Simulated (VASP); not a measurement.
# SrTiO3 (Pm-3m) in VASP: further runs, part 2 of 2

VASP 6.6.1. The steps go on from the part before.

## (3) G0W0 quasiparticle levels, PBE

Contents of POSCAR:

```
SrTiO3
1.0
    3.9050000000      0.0000000000      0.0000000000
    0.0000000000      3.9050000000      0.0000000000
    0.0000000000      0.0000000000      3.9050000000
Sr Ti O
1 1 3
Direct
    0.0000000000      0.0000000000      0.0000000000
    0.5000000000      0.5000000000      0.5000000000
    0.5000000000      0.5000000000      0.0000000000
    0.5000000000      0.0000000000      0.5000000000
    0.0000000000      0.5000000000      0.5000000000
```

Contents of INCAR.step1:

```
SYSTEM = SrTiO3
ALGO = Normal
EDIFF = 1E-8
ENCUT = 500
GGA = PE
ISMEAR = 0
LASPH = .True.
LCHARG = .False.
LREAL = .False.
LWAVE = .True.
NELM = 80
PREC = Accurate
SIGMA = 0.01
```

Contents of INCAR.step2:

```
SYSTEM = SrTiO3
ALGO = Exact
EDIFF = 1E-8
ENCUT = 500
GGA = PE
ISMEAR = 0
ISTART = 1
LASPH = .True.
LCHARG = .False.
LOPTICS = .True.
LREAL = .False.
LWAVE = .True.
NBANDS = 300
NELM = 1
PREC = Accurate
SIGMA = 0.01
```

Contents of INCAR.step3:

```
SYSTEM = SrTiO3
ALGO = EVGW0
EDIFF = 1E-8
ENCUT = 500
ENCUTGW = 113.3
GGA = PE
ISMEAR = 0
ISTART = 1
LASPH = .True.
LCHARG = .False.
LREAL = .False.
LWAVE = .False.
NBANDS = 300
NBANDSGW = 28
NELMGW = 1
NOMEGA = 48
PREC = Accurate
PRECFOCK = Fast
SIGMA = 0.01
```

Contents of KPOINTS:

```
k-points
0
Gamma
  2 2 2
  0 0 0
```

Potentials or basis: VASP PAW PBE potentials, release 64 (Sr_sv_GW, Ti_sv_GW, O_GW).

On the command line:

```sh
$ cat potpaw_PBE.64/Sr_sv_GW/POTCAR potpaw_PBE.64/Ti_sv_GW/POTCAR potpaw_PBE.64/O_GW/POTCAR > POTCAR
$ cp INCAR.step1 INCAR
$ mpirun -np 1 vasp_std > vasp.out
$ cp INCAR.step2 INCAR
$ mpirun -np 1 vasp_std > vasp.out
$ cp INCAR.step3 INCAR
$ mpirun -np 1 vasp_std > vasp.out
```

OUTCAR:

```text
SYSTEM = SrTiO3
   EDIFF = 1E-8
   ENCUT = 500
   ENCUTGW = 113.3
   GGA = PE
   ISMEAR = 0
   ISTART = 1
   LASPH = .True.
   LREAL = .False.
   NELMGW = 1
   PREC = Accurate
   PRECFOCK = Fast

 ion  position               nearest neighbor table
   1  0.000  0.000  0.000-   3 2.76   4 2.76   5 2.76   4 2.76   5 2.76   3 2.76   5 2.76   5 2.76
                             3 2.76   4 2.76   4 2.76   3 2.76
   2  0.500  0.500  0.500-   3 1.95   4 1.95   5 1.95   3 1.95   4 1.95   5 1.95
   3  0.500  0.500  0.000-   2 1.95   2 1.95   1 2.76   1 2.76   1 2.76   1 2.76
   4  0.500  0.000  0.500-   2 1.95   2 1.95   1 2.76   1 2.76   1 2.76   1 2.76
   5  0.000  0.500  0.500-   2 1.95   2 1.95   1 2.76   1 2.76   1 2.76   1 2.76

  LATTYP: Found a simple cubic cell.
 ALAT       =     3.9050000000

  Lattice vectors:

 A1 = (   3.9050000000,   0.0000000000,   0.0000000000)
 A2 = (   0.0000000000,   3.9050000000,   0.0000000000)
 A3 = (   0.0000000000,   0.0000000000,   3.9050000000)

Analysis of symmetry for initial positions (statically):
=====================================================================
 Subroutine PRICEL returns:
 Original cell was already a primitive cell.

 Routine SETGRP: Setting up the symmetry group for a
 simple cubic supercell.

 Subroutine GETGRP returns: Found 48 space group operations
 (whereof 48 operations were pure point group operations)
 out of a pool of 48 trial point group operations.

The static configuration has the point symmetry O_h .

Analysis of symmetry for dynamics (positions and initial velocities):
=====================================================================
 Subroutine PRICEL returns:
 Original cell was already a primitive cell.

 Routine SETGRP: Setting up the symmetry group for a
 simple cubic supercell.

 Subroutine GETGRP returns: Found 48 space group operations
 (whereof 48 operations were pure point group operations)
 out of a pool of 48 trial point group operations.

The dynamic configuration has the point symmetry O_h .

 Subroutine INISYM returns: Found 48 space group operations
 (whereof 48 operations are pure point group operations),
 and found     1 'primitive' translations

----------------------------------------------------------------------------------------

                                     Primitive cell

  volume of cell :      59.5474

  direct lattice vectors                    reciprocal lattice vectors
     3.905000000  0.000000000  0.000000000     0.256081946  0.000000000  0.000000000
     0.000000000  3.905000000  0.000000000     0.000000000  0.256081946  0.000000000
     0.000000000  0.000000000  3.905000000     0.000000000  0.000000000  0.256081946

  length of vectors
     3.905000000  3.905000000  3.905000000     0.256081946  0.256081946  0.256081946

  position of ions in fractional coordinates (direct lattice)
     0.000000000  0.000000000  0.000000000
     0.500000000  0.500000000  0.500000000
     0.500000000  0.500000000  0.000000000
     0.500000000  0.000000000  0.500000000
     0.000000000  0.500000000  0.500000000

  ion indices of the primitive-cell ions
   primitive index   ion index
                 1           1
                 2           2
                 3           3
                 4           4
                 5           5

----------------------------------------------------------------------------------------

 KPOINTS: k-points

Automatic generation of k-mesh.
 Grid dimensions read from file:
 generate k-points for:    2    2    2

 Generating k-lattice:

  Cartesian coordinates                     Fractional coordinates (reciprocal lattice)
     0.128040973  0.000000000  0.000000000     0.500000000  0.000000000  0.000000000
     0.000000000  0.128040973  0.000000000     0.000000000  0.500000000  0.000000000
     0.000000000  0.000000000  0.128040973     0.000000000  0.000000000  0.500000000

  Length of vectors
     0.128040973  0.128040973  0.128040973

  Shift w.r.t. Gamma in fractional coordinates (k-lattice)
     0.000000000  0.000000000  0.000000000

 Subroutine IBZKPT returns following result:
 ===========================================

 Found      4 irreducible k-points:

 Following reciprocal coordinates:
            Coordinates               Weight
  0.000000  0.000000  0.000000      1.000000
  0.500000  0.000000  0.000000      3.000000
  0.500000  0.500000  0.000000      3.000000
  0.500000  0.500000  0.500000      1.000000
   k-points           NKPTS =      4   k-points in BZ     NKDIM =      8   number of bands    NBANDS=    300
   number of dos      NEDOS =    301   number of ions     NIONS =      5
   total plane-waves  NPLWV =  21952
   dimension x,y,z NGX =    28 NGY =   28 NGZ =   28
   dimension x,y,z NGXF=    56 NGYF=   56 NGZF=   56
   ions per type =               1   1   3
   NGX,Y,Z   is equivalent  to a cutoff of  11.92, 11.92, 11.92 a.u.
   NGXF,Y,Z  is equivalent  to a cutoff of  23.84, 23.84, 23.84 a.u.
 SYSTEM =  SrTiO3
   PREC   = accura    normal or accurate (medium, high low for compatibility)
   ISTART =      1    job   : 0-new  1-cont  2-samecut
   ICHARG =      0    charge: 1-file 2-atom 10-const
   ISPIN  =      1    spin polarized calculation?
   LNONCOLLINEAR =      F non collinear calculations
   LSORBIT =      F    spin-orbit coupling
   LASPH  =      T    aspherical Exc in radial PAW
   ENCUT  =  500.0 eV  36.75 Ry    6.06 a.u.   7.12  7.12  7.12*2*pi/ulx,y,z
   NELM   =     60;   NELMIN=  2; NELMDL=  0     # of ELM steps
   EDIFF  = 0.1E-07   stopping-criterion for ELM
   LREAL  =      F    real-space projection
   EDIFFG = 0.1E-06   stopping-criterion for IOM
   NSW    =      0    number of steps for IOM
   IBRION =     -1    ionic relax: 0-MD 1-quasi-New 2-CG
   NFREE  =      0    steps in history (QN), initial steepest desc. (CG)
   ISIF   =      0    stress and relaxation
   ISYM   =      3    0-nonsym 1-usesym 2-fastsym
   POTIM  = 0.5000    time-step for ionic-motion
   TEBEG  =    0.0;   TEEND  =   0.0 temperature during run
   PSTRESS=    0.0 pullay stress
   NELECT =      40.0000    total number of electrons
   NUPDOWN=      -1.0000    fix difference up-down
   EMIN   =  10.00;   EMAX   =-10.00  energy-range for DOS
   EFERMI =   0.00;   METHOD = LEGACY
   ISMEAR =     0;   SIGMA  =   0.01  broadening in eV -4-tet -1-fermi 0-gaus
   EFERMI_NEDOS =   21; number of points for ismear=-14 and -15
   IALGO  =     38    algorithm
   IMIX   =      4    mixing-type and parameters
     AMIX     =   0.40;   BMIX     =  1.00
     AMIX_MAG =   1.60;   BMIX_MAG =  1.00
  volume/ion in A,a.u.               =      11.91        80.37
  Fermi-wavevector in a.u.,A,eV,Ry     =   1.433751  2.709397 27.968714  2.055642
  Thomas-Fermi vector in A             =   2.553235
   LORBIT       =      0    0 simple, 1 ext, 2 COOP (PROOUT), +10 PAW based schemes
   GGA     = PE    functional components
   LHFCALC =     T    Hartree Fock is set to
   PRECFOCK=fast      Normal, Fast or Accurate (Low or Medium for compatibility)
   ENCUT4O =  -1.0   cutoff for four orbital integrals eV
   NKREDX  =     1    reduce k-point grid by
   NKREDY  =     1    reduce k-point grid by
   NKREDZ  =     1    reduce k-point grid by
   AEXX    =    1.0000 exact exchange contribution
   HFSCREEN=    0.0000 screening length (either q_TF or 0.3 A-1)
   HFSCREENC=   0.0000 screening length for correlation (either q_TF or 0.3 A-1)
   ENCUTFOCK=  -1.0 apply spherical cutoff to Coloumb kernel
   IVDW    =     0    specifies the selected vdW correction
   LEPSILON=     F    determine dielectric tensor
   LRPA    =     F    only Hartree local field effects (RPA)
   LRPAFORCE           =     F    calculate RPA forces
   ENCUTGW             = 113.3    cutoff for response function in eV
   ENCUTGWSOFT         =  90.6    soft cutoff for Coulomb kernel in GW response function in eV
   ENCUTLF             =  -1.0    cutoff for local field effects
   NELMGW              =     1    number of iterations in solving QP/BSE equation
   NELMHF              =     1    number of iterations in the inner HF iteration
   NKREDLFX            =     1    NKREDLFY  =   1   NKREDLFZ  =   1
 non-spin polarized calculation
 Gauss-broadening in eV      SIGMA  =   0.01
  energy-cutoff  :      500.00
  volume of cell :       59.55
 maximum number of plane-waves:      1516
  NGX = 16; NGY = 16; NGZ = 16
   NGX = 15   NGY = 15   NGZ = 15
 maximum number of plane-waves:       174
 NGX is ok and might be reduce to    14

 QP shifts <psi_nk| G(iteration)W_0 |psi_nk>: iteration 1
 for sc-GW calculations column KS-energies equals QP-energies in previous step
 and V_xc(KS)=  KS-energies - (<T + V_ion + V_H > + <T+V_H+V_ion>^1  + <V_x>^1)

 k-point   1 :       0.0000    0.0000    0.0000
  band No.  KS-energies  QP-energies   sigma(KS)   V_xc(KS)     V^pw_x(r,r')   Z            occupation Imag(sigma)

      1     -51.7929     -53.2004     -27.3409     -24.9577     -41.6904       0.5906       2.0000       1.7223
      2     -28.0258     -28.9194     -25.4955     -24.1158     -34.6619       0.6477       2.0000       1.0742
      3     -28.0258     -28.9194     -25.4955     -24.1158     -34.6619       0.6477       2.0000       1.0742
      4     -28.0258     -28.9194     -25.4955     -24.1158     -34.6619       0.6477       2.0000       1.0742
      5     -27.6772     -28.9785     -19.4428     -17.4464     -28.9783       0.6519       2.0000       1.3701
      6     -12.3173     -13.5835     -20.9582     -19.0472     -30.6682       0.6626       2.0000       1.5314
[... 20 lines left out ...]
     27      10.4796      10.9302     -10.0393     -10.5981      -5.2764       0.8064       0.0000      -0.2907
     28      11.2770      11.5948     -10.9709     -11.3684      -6.0964       0.7996       0.0000      -0.3019
[... 68 lines left out ...]
      1     -51.7889     -53.2151     -27.3329     -24.9625     -41.6934       0.6017       2.0000       1.7126
      2     -28.0861     -28.9428     -25.3610     -24.0379     -34.6009       0.6475       2.0000       1.1074
      3     -28.0861     -28.9428     -25.3610     -24.0379     -34.6009       0.6475       2.0000       1.1074
      4     -28.0861     -28.9428     -25.3610     -24.0379     -34.6009       0.6475       2.0000       1.1074
      5     -27.6160     -28.9257     -19.4931     -17.5056     -29.0068       0.6590       2.0000       1.3525
      6     -10.9726     -12.3228     -22.1767     -20.1876     -31.3808       0.6788       2.0000       1.3025
[... 20 lines left out ...]
     27      13.2133      14.7412     -21.5006     -23.7235     -14.3809       0.6874       0.0000      -0.7548
     28      13.2133      14.7412     -21.5006     -23.7235     -14.3809       0.6874       0.0000      -0.7548
```

Wall time 4 min (1 thread of Intel Xeon 8259CL, shared host); peak memory 0.46 GiB.

What came out:

- Band gap on the k mesh, mean-field level: 1.49 eV, indirect (least direct gap 1.85 eV)
- Quasiparticle gap: 2.95 eV
- Least direct quasiparticle gap: 3.38 eV

Caveat: the k points lie up to 0.80 Å⁻¹ apart; screening cutoff and mesh are small and nothing is extrapolated, so the quasiparticle values aren't converged. A k mesh can miss the band edges.

## (4) G0W0 quasiparticle levels, PBE

POSCAR is that of step 3.

Contents of INCAR.step1:

```
SYSTEM = SrTiO3
PREC = Accurate ; ENCUT = 500
EDIFF = 1E-8 ; ISMEAR = 0
SIGMA = 0.01 ; LREAL = .FALSE.
LASPH = .TRUE. ; NELM = 100
ALGO = Normal ; LWAVE = .TRUE.
LCHARG = .FALSE. ; GGA = PE
```

Contents of INCAR.step2:

```
SYSTEM = SrTiO3
PREC = Accurate ; ENCUT = 500
EDIFF = 1E-8 ; ISMEAR = 0
SIGMA = 0.01 ; LREAL = .FALSE.
LASPH = .TRUE. ; NELM = 1
ALGO = Exact ; LWAVE = .TRUE.
LCHARG = .FALSE. ; GGA = PE
NBANDS = 600 ; LOPTICS = .TRUE.
ISTART = 1
```

Contents of INCAR.step3:

```
SYSTEM = SrTiO3
PREC = Accurate ; ENCUT = 500
EDIFF = 1E-8 ; ISMEAR = 0
SIGMA = 0.01 ; LREAL = .FALSE.
LASPH = .TRUE. ; ALGO = EVGW0
LWAVE = .FALSE. ; LCHARG = .FALSE.
GGA = PE ; NELMGW = 1
NBANDS = 600 ; ENCUTGW = 180.0
NOMEGA = 48 ; PRECFOCK = Fast
ISTART = 1 ; NBANDSGW = 28
```

Contents of KPOINTS:

```
regular mesh
0
G
  2 2 2
  0 0 0
```

Potentials or basis: VASP PAW PBE potentials, release 64 (Sr_sv_GW, Ti_sv_GW, O_GW).

On the command line:

```sh
$ cat potpaw_PBE.64/Sr_sv_GW/POTCAR potpaw_PBE.64/Ti_sv_GW/POTCAR potpaw_PBE.64/O_GW/POTCAR > POTCAR
$ cp INCAR.step1 INCAR
$ mpirun -np 1 vasp_std > vasp.out
$ cp INCAR.step2 INCAR
$ mpirun -np 1 vasp_std > vasp.out
$ cp INCAR.step3 INCAR
$ mpirun -np 1 vasp_std > vasp.out
```

OUTCAR:

```text
SYSTEM = SrTiO3
   PREC = Accurate
   ENCUT = 500
   EDIFF = 1E-8
   ISMEAR = 0
   LREAL = .FALSE.
   LASPH = .TRUE.
   GGA = PE
   NELMGW = 1
   ENCUTGW = 180.0
   PRECFOCK = Fast
   ISTART = 1

 ion  position               nearest neighbor table
   1  0.000  0.000  0.000-   3 2.76   4 2.76   5 2.76   4 2.76   5 2.76   3 2.76   5 2.76   5 2.76
                             3 2.76   4 2.76   4 2.76   3 2.76
   2  0.500  0.500  0.500-   3 1.95   4 1.95   5 1.95   3 1.95   4 1.95   5 1.95
   3  0.500  0.500  0.000-   2 1.95   2 1.95   1 2.76   1 2.76   1 2.76   1 2.76
   4  0.500  0.000  0.500-   2 1.95   2 1.95   1 2.76   1 2.76   1 2.76   1 2.76
   5  0.000  0.500  0.500-   2 1.95   2 1.95   1 2.76   1 2.76   1 2.76   1 2.76

  LATTYP: Found a simple cubic cell.
 ALAT       =     3.9050000000

  Lattice vectors:

 A1 = (   3.9050000000,   0.0000000000,   0.0000000000)
 A2 = (   0.0000000000,   3.9050000000,   0.0000000000)
 A3 = (   0.0000000000,   0.0000000000,   3.9050000000)

Analysis of symmetry for initial positions (statically):
=====================================================================
 Subroutine PRICEL returns:
 Original cell was already a primitive cell.

 Routine SETGRP: Setting up the symmetry group for a
 simple cubic supercell.

 Subroutine GETGRP returns: Found 48 space group operations
 (whereof 48 operations were pure point group operations)
 out of a pool of 48 trial point group operations.

The static configuration has the point symmetry O_h .

Analysis of symmetry for dynamics (positions and initial velocities):
=====================================================================
 Subroutine PRICEL returns:
 Original cell was already a primitive cell.

 Routine SETGRP: Setting up the symmetry group for a
 simple cubic supercell.

 Subroutine GETGRP returns: Found 48 space group operations
[... 76 lines left out ...]
   NGX,Y,Z   is equivalent  to a cutoff of  11.92, 11.92, 11.92 a.u.
   NGXF,Y,Z  is equivalent  to a cutoff of  23.84, 23.84, 23.84 a.u.
 SYSTEM =  SrTiO3
   PREC   = accura    normal or accurate (medium, high low for compatibility)
   ISTART =      1    job   : 0-new  1-cont  2-samecut
   ICHARG =      0    charge: 1-file 2-atom 10-const
   ISPIN  =      1    spin polarized calculation?
   LNONCOLLINEAR =      F non collinear calculations
   LSORBIT =      F    spin-orbit coupling
   LASPH  =      T    aspherical Exc in radial PAW
   ENCUT  =  500.0 eV  36.75 Ry    6.06 a.u.   7.12  7.12  7.12*2*pi/ulx,y,z
   NELM   =     60;   NELMIN=  2; NELMDL=  0     # of ELM steps
   EDIFF  = 0.1E-07   stopping-criterion for ELM
   LREAL  =      F    real-space projection
   EDIFFG = 0.1E-06   stopping-criterion for IOM
   NSW    =      0    number of steps for IOM
   IBRION =     -1    ionic relax: 0-MD 1-quasi-New 2-CG
   NFREE  =      0    steps in history (QN), initial steepest desc. (CG)
   ISIF   =      0    stress and relaxation
   ISYM   =      3    0-nonsym 1-usesym 2-fastsym
   POTIM  = 0.5000    time-step for ionic-motion
   TEBEG  =    0.0;   TEEND  =   0.0 temperature during run
   PSTRESS=    0.0 pullay stress
   NELECT =      40.0000    total number of electrons
   NUPDOWN=      -1.0000    fix difference up-down
   EMIN   =  10.00;   EMAX   =-10.00  energy-range for DOS
   EFERMI =   0.00;   METHOD = LEGACY
   ISMEAR =     0;   SIGMA  =   0.01  broadening in eV -4-tet -1-fermi 0-gaus
   EFERMI_NEDOS =   21; number of points for ismear=-14 and -15
   IALGO  =     38    algorithm
   IMIX   =      4    mixing-type and parameters
     AMIX     =   0.40;   BMIX     =  1.00
     AMIX_MAG =   1.60;   BMIX_MAG =  1.00
  volume/ion in A,a.u.               =      11.91        80.37
  Fermi-wavevector in a.u.,A,eV,Ry     =   1.433751  2.709397 27.968714  2.055642
  Thomas-Fermi vector in A             =   2.553235
   LORBIT       =      0    0 simple, 1 ext, 2 COOP (PROOUT), +10 PAW based schemes
   GGA     = PE    functional components
   LHFCALC =     T    Hartree Fock is set to
   PRECFOCK=fast      Normal, Fast or Accurate (Low or Medium for compatibility)
   ENCUT4O =  -1.0   cutoff for four orbital integrals eV
   NKREDX  =     1    reduce k-point grid by
   NKREDY  =     1    reduce k-point grid by
   NKREDZ  =     1    reduce k-point grid by
   AEXX    =    1.0000 exact exchange contribution
   HFSCREEN=    0.0000 screening length (either q_TF or 0.3 A-1)
   HFSCREENC=   0.0000 screening length for correlation (either q_TF or 0.3 A-1)
   ENCUTFOCK=  -1.0 apply spherical cutoff to Coloumb kernel
   IVDW    =     0    specifies the selected vdW correction
   LEPSILON=     F    determine dielectric tensor
   LRPA    =     F    only Hartree local field effects (RPA)
   LRPAFORCE           =     F    calculate RPA forces
   ENCUTGW             = 180.0    cutoff for response function in eV
   ENCUTGWSOFT         = 144.0    soft cutoff for Coulomb kernel in GW response function in eV
   ENCUTLF             =  -1.0    cutoff for local field effects
   NELMGW              =     1    number of iterations in solving QP/BSE equation
   NELMHF              =     1    number of iterations in the inner HF iteration
   NKREDLFX            =     1    NKREDLFY  =   1   NKREDLFZ  =   1
 non-spin polarized calculation
 Gauss-broadening in eV      SIGMA  =   0.01
  energy-cutoff  :      500.00
  volume of cell :       59.55
 maximum number of plane-waves:      1516
  NGX = 16; NGY = 16; NGZ = 16
   NGX = 15   NGY = 15   NGZ = 15
 maximum number of plane-waves:       341

 QP shifts <psi_nk| G(iteration)W_0 |psi_nk>: iteration 1
 for sc-GW calculations column KS-energies equals QP-energies in previous step
 and V_xc(KS)=  KS-energies - (<T + V_ion + V_H > + <T+V_H+V_ion>^1  + <V_x>^1)

 k-point   1 :       0.0000    0.0000    0.0000
  band No.  KS-energies  QP-energies   sigma(KS)   V_xc(KS)     V^pw_x(r,r')   Z            occupation Imag(sigma)

      1     -51.7929     -52.6615     -26.4525     -24.9577     -41.6904       0.5811       2.0000       1.9143
      2     -28.0258     -28.9739     -25.5874     -24.1158     -34.6619       0.6442       2.0000       1.0906
      3     -28.0258     -28.9739     -25.5874     -24.1158     -34.6619       0.6442       2.0000       1.0906
      4     -28.0258     -28.9739     -25.5874     -24.1158     -34.6619       0.6442       2.0000       1.0906
      5     -27.6772     -29.2909     -19.9226     -17.4464     -28.9783       0.6517       2.0000       1.3655
      6     -12.3173     -13.6667     -21.1010     -19.0472     -30.6682       0.6571       2.0000       1.5987
[... 116 lines left out ...]
     27      13.2133      14.4936     -21.8567     -23.7235     -14.3809       0.6859       0.0000      -0.7164
     28      13.2133      14.4936     -21.8567     -23.7235     -14.3809       0.6859       0.0000      -0.7164
```

Run time: 10 min. Hardware: 1 thread of AMD EPYC 7R13, shared host; peak memory 0.46 GiB.

Results:

- Band gap on the k mesh, mean-field level: 1.49 eV, indirect (least direct gap 1.85 eV)
- Quasiparticle gap: 2.99 eV
- Least direct quasiparticle gap: 3.43 eV

Caveat: the k points lie up to 0.80 Å⁻¹ apart; screening cutoff and mesh are small and nothing is extrapolated, so the quasiparticle values aren't converged. A k mesh can miss the band edges.

A closer look at the VASP input:

The output of the VASP runs behind these results holds a warning:

```
Automatic setting of frequency mesh for GW failed. Frequency mesh
properly not suitable for determining QP energies. Consider
increasing number of kpoints.
```

The frequency grid is too coarse. The warning speaks of k-points, but it appears when OMEGAMAX/NOMEGA is more than about half the Kohn–Sham gap, and a denser frequency grid ends it on the same k mesh.

The runs in the next table were repeated with the change shown and all else as before, and then once more to test whether that is enough. The warning no longer appears.

| run | change | quantity | first run | second run | third run |
| --- | --- | --- | --- | --- | --- |
| step 4: SrTiO3, PBE, 2×2×2 mesh, NBANDS 600, ENCUTGW 180 | NOMEGA 48 → 96, OMEGAMAX default → 30, then NOMEGA 192 | quasiparticle gap (eV) | 2.99 | 2.71 | 2.70 |
| step 3: SrTiO3, PBE, 2×2×2 mesh, NBANDS 300, ENCUTGW 113.3 | NOMEGA 48 → 96, OMEGAMAX default → 30, then NOMEGA 192 | quasiparticle gap (eV) | 2.95 | 2.72 | 2.66 |

The first change moves the values by up to 0.28 eV, and the next by up to 0.06 eV, which is a guide to the uncertainty that this setting still leaves. The k mesh, the bands and the response cutoff are unchanged, so this says nothing about their convergence.

All runs used VASP 6.6.1, the later ones in a build with local bug fixes that don't change this comparison. The second runs took 162 s to 5.9 min each on one core of an Intel Xeon, on a shared host.
